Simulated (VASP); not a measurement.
# BP (I-4m2) in VASP: dielectric tensor with r2SCAN

Aim: the dielectric tensor of BP with r2SCAN.

Program: VASP 6.6.1. These are calculated values, not measurements. Logs are shortened: lines on timing, memory, paths and dates and some standing lists are left out, and cuts for length are marked.

## Step 1: The cell of the first run

The structure is tetragonal, space group I-4m2 (No. 119). Conventional cell: a = 3.208 Å, b = 3.208 Å, c = 4.401 Å, α = 90.00°, β = 90.00°, γ = 90.00°. Within 2.6 Å of B (site symmetry -4m2) lie 4 P at 1.94 Å. P (site symmetry -4m2) has 4 B at 1.94 Å within 2.6 Å.

## Step 2: Dielectric tensor, r2SCAN (uniaxial z strain -3.0%)

The input, INCAR:

```
SYSTEM = BP
PREC = Accurate
ENCUT = 520
EDIFF = 1E-8
ISMEAR = 0
SIGMA = 0.01
LREAL = .False.
LASPH = .True.
NELM = 80
ALGO = Normal
ISIF = 2
LWAVE = .False.
LCHARG = .False.
METAGGA = R2SCAN
LMIXTAU = .True.
LCALCEPS = .True.
```

The input, KPOINTS:

```
Automatic mesh
0
Gamma
  8 8 8
  0 0 0
```

The input, POSCAR:

```
BP
1.0
    0.0000000000      2.2683156689      2.2002661989
    2.2683156689      0.0000000000      2.2002661989
    2.2683156689      2.2683156689      0.0000000000
B P
1 1
Direct
    0.0000000000      0.0000000000      0.0000000000
    0.2500000000      0.2500000000      0.2500000000
```

Potentials or basis: VASP PAW PBE potentials, release 64 (B, P).

On the command line:

```console
cat potpaw_PBE.64/B/POTCAR potpaw_PBE.64/P/POTCAR > POTCAR
mpirun -np 1 vasp_std > vasp.out
```

OUTCAR:

```text
SYSTEM = BP
   PREC = Accurate
   ENCUT = 520
   EDIFF = 1E-8
   ISMEAR = 0
   LREAL = .False.
   LASPH = .True.
   NELM = 80
   ISIF = 2
   METAGGA = R2SCAN

 ion  position               nearest neighbor table
   1  0.000  0.000  0.000-   2 1.94   2 1.94   2 1.94   2 1.94
   2  0.250  0.250  0.250-   1 1.94   1 1.94   1 1.94   1 1.94

  LATTYP: Found a body centered tetragonal cell.
 ALAT       =     3.2078827827
 C/A-ratio  =     1.3717871555

  Lattice vectors:

 A1 = (   0.0000000000,  -2.2683156689,  -2.2002661989)
 A2 = (   0.0000000000,   2.2683156689,  -2.2002661989)
 A3 = (   2.2683156689,   0.0000000000,   2.2002661989)

Analysis of symmetry for initial positions (statically):
=====================================================================
 Subroutine PRICEL returns:
 Original cell was already a primitive cell.

 Routine SETGRP: Setting up the symmetry group for a
 body centered tetragonal supercell.

 Subroutine GETGRP returns: Found  8 space group operations
 (whereof  8 operations were pure point group operations)
 out of a pool of 16 trial point group operations.

The static configuration has the point symmetry D_2d.

Analysis of symmetry for dynamics (positions and initial velocities):
=====================================================================
 Subroutine PRICEL returns:
 Original cell was already a primitive cell.

 Routine SETGRP: Setting up the symmetry group for a
 body centered tetragonal supercell.

 Subroutine GETGRP returns: Found  8 space group operations
 (whereof  8 operations were pure point group operations)
 out of a pool of 16 trial point group operations.

The dynamic configuration has the point symmetry D_2d.

 Subroutine INISYM returns: Found  8 space group operations
 (whereof  8 operations are pure point group operations),
 and found     1 'primitive' translations

----------------------------------------------------------------------------------------

                                     Primitive cell

  volume of cell :      22.6419

  direct lattice vectors                    reciprocal lattice vectors
     0.000000000  2.268315669  2.200266199    -0.220427874  0.220427874  0.227245231
     2.268315669  0.000000000  2.200266199     0.220427874 -0.220427874  0.227245231
     2.268315669  2.268315669  0.000000000     0.220427874  0.220427874 -0.227245231

[... 131 lines left out ...]

 E-fermi :   8.0169     XC(G=0): -11.6440

 val. band max:        7.9773557627   @ k =   0.0000   0.0000   0.0000
 cond. band min:   10000.0000000000   @ k =   0.0000   0.0000   0.0000
 fundamental gap:   9992.0226442373
 Fermi energy:         8.0169446242

 k-point     1 :       0.0000    0.0000    0.0000
  band No.  band energies     occupation
      1      -8.7835      2.00000
      2       7.6657      2.00000
      3       7.6662      2.00000
      4       7.9774      2.00000
      5   10000.0000      0.00000
      6   10000.0000      0.00000
      7   10000.0000      0.00000
      8   10000.0000      0.00000
[... 243 lines left out ...]
 k-point    24 :       0.3750   -0.0000    0.1250
  band No.  band energies     occupation
      1      -6.4742      2.00000
      2       0.7361      2.00000
      3       5.1302      2.00000
      4       5.4238      2.00000
      5   10000.0000      0.00000
      6   10000.0000      0.00000
      7   10000.0000      0.00000
      8   10000.0000      0.00000

 [... further k-points ...]

------------------------ aborting loop because EDIFF is reached ----------------------------------------

            Ionic dipole moment: p[ion]=(     5.67079     5.67079     5.50067 ) |e| Angst

 Total electronic dipole moment: p[elc]=(     0.00094     0.00094     0.01011 ) |e| Angst

 MACROSCOPIC STATIC DIELECTRIC TENSOR (including local field effects)
 ------------------------------------------------------
           8.780922     0.000000     0.000000
           0.000000     8.780922     0.000000
           0.000000     0.000000     8.356937
 ------------------------------------------------------

 PIEZOELECTRIC TENSOR (including local field effects) (e Angst)
          XX          YY          ZZ          XY          YZ          ZX
  --------------------------------------------------------------------------------
  x     0.00000     0.00000     0.00000    -0.00000     0.14885    -0.00000
  y     0.00000     0.00000     0.00000     0.00000     0.00000     0.14885
  z     0.00000     0.00000     0.00000     0.18977     0.00000     0.00000

 PIEZOELECTRIC TENSOR (including local field effects) (C/m^2)
          XX          YY          ZZ          XY          YZ          ZX
  --------------------------------------------------------------------------------
  x     0.00000     0.00000     0.00000    -0.00000     0.10533    -0.00000
  y     0.00000     0.00000     0.00000     0.00000     0.00000     0.10533
  z     0.00000     0.00000     0.00000     0.13428     0.00000     0.00000

 BORN EFFECTIVE CHARGES (including local field effects) (in |e|, cummulative output)
 ---------------------------------------------------------------------------------
 ion    1
    1    -0.53192     0.00000    -0.00000
    2     0.00000    -0.53192    -0.00000
    3     0.00000     0.00000    -0.56509
 ion    2
    1     0.53192     0.00000     0.00000
    2    -0.00000     0.53192     0.00000
    3     0.00000     0.00000     0.56509

  FORCE on cell =-STRESS in cart. coord.  units (eV):
  Direction    XX          YY          ZZ          XY          YZ          ZX
  --------------------------------------------------------------------------------------
  -------------------------------------------------------------------------------------
  Total        0.2866302      0.2866302      1.5097537      0.0000000      0.0000000     -0.0000000
  in kB       20.2824484     20.2824484    106.8327679      0.0000000      0.0000000     -0.0000000
  external PRESSURE =      49.1325549 kB  Pullay stress =       0.0000000 kB

 VOLUME and BASIS-vectors are now :
 -----------------------------------------------------------------------------
  energy-cutoff  :      520.00
  volume of cell :       22.64
      direct lattice vectors                 reciprocal lattice vectors
     0.000000000  2.268315669  2.200266199    -0.220427874  0.220427874  0.227245231
     2.268315669  0.000000000  2.200266199     0.220427874 -0.220427874  0.227245231
     2.268315669  2.268315669  0.000000000     0.220427874  0.220427874 -0.227245231

 POSITION                                       TOTAL-FORCE (eV/Angst)
 -----------------------------------------------------------------------------------
      0.00000      0.00000      0.00000         0.000000      0.000000      0.000000
      1.13416      1.13416      1.10013        -0.000000     -0.000000     -0.000000
 -----------------------------------------------------------------------------------
    total drift:                                0.000000      0.000000     -0.000000

  FREE ENERGIE OF THE ION-ELECTRON SYSTEM (eV)
  ---------------------------------------------------
  free  energy   TOTEN  =       -17.2871149574 eV

  energy  without entropy=      -17.2871149574  energy(sigma->0) =      -17.28711496
```

stdout:

```text
POSCAR found type information on POSCAR B P
 POSCAR found :  2 types and       2 ions
 scaLAPACK will be used
 -----------------------------------------------------------------------------
|                                                                             |
[... 110 lines left out ...]
 p_tot=(  0.567E+01  0.568E+01  0.550E+01 )
dp_tot=(  0.674E-05  0.977E-02  0.644E-05 )  diag[e(oo)]=(    ---    8.80452    ---   )
 p_tot=(  0.567E+01  0.568E+01  0.550E+01 )
dp_tot=(  0.680E-05  0.978E-02  0.650E-05 )  diag[e(oo)]=(    ---    8.81364    ---   )
 p_tot=(  0.567E+01  0.568E+01  0.550E+01 )
dp_tot=(  0.684E-05  0.977E-02  0.654E-05 )  diag[e(oo)]=(    ---    8.80513    ---   )
 p_tot=(  0.567E+01  0.568E+01  0.550E+01 )
dp_tot=(  0.687E-05  0.975E-02  0.656E-05 )  diag[ [...]
```

It took 14 min on 1 thread of Intel Xeon Platinum 8488C (Sapphire Rapids), shared host; peak memory 0.31 GiB.

Results:

```yaml
Band_gap_on_the_k_mesh: 0.95 eV (least direct gap 3.36 eV)
Electronic_dielectric_tensor_diagonal: 8.78, 8.78, 8.36
Born_charges_mean_of_the_diagonal: B -0.54; P +0.54 e
```

Electronic dielectric tensor:
```
8.78 0.00 0.00
0.00 8.78 0.00
0.00 0.00 8.36
```

Born effective charge tensors (e):
atom 1, B
```
-0.53  0.00  0.00
 0.00 -0.53  0.00
 0.00  0.00 -0.57
```
atom 2, P
```
0.53 0.00 0.00
0.00 0.53 0.00
0.00 0.00 0.57
```

Dipole moments of the cell (e·Å, modulo the quantum; the electronic one includes what the last applied field induces): ionic 5.671, 5.671, 5.501; electronic 0.001, 0.001, 0.010

Caveat: the cell differs from its parent crystal (uniaxial z strain -3.0%); the PAW data sets were made with another functional, which shifts forces and pressure a little.

Where the log of VASP gives a gap of about 10000 eV, its empty bands hold a placeholder energy. The results here don't use that gap.

A second look at the settings:

The output of the VASP run above holds a warning:

```
One or more components of EFIELD_PEAD are too large for comfort. In
all probability, you are too near to the onset of Zener tunneling.
Possible SOLUTIONS:
) Choose a smaller electric field.
) Use a less dense grid of k-points.
```

The finite field is too strong for this gap and k mesh. Near the onset of Zener tunnelling the polarised state is no longer stable, and the response needn't be linear. A weaker field also needs a tight EDIFF, as the signal shrinks with it.

So the calculation was run again with this line in the INCAR, and nothing else changed:

```
EFIELD_PEAD = 0.002 0.002 0.002
```

The warning no longer appears.

|  | first run | second run |
| --- | --- | --- |
| electronic dielectric constant, mean of the diagonal | 8.64 | 8.55 |

With the change the dielectric constant falls by 0.09 (1.0 %). The weaker field's signal is nearer the noise of the electronic convergence, so the difference is a guide to the uncertainty rather than a correction.

Both runs used VASP 6.6.1, the later one in a build with local bug fixes that don't change this comparison. The second took 7.6 min on one core of an Intel Xeon 6975P-C, on a shared host.
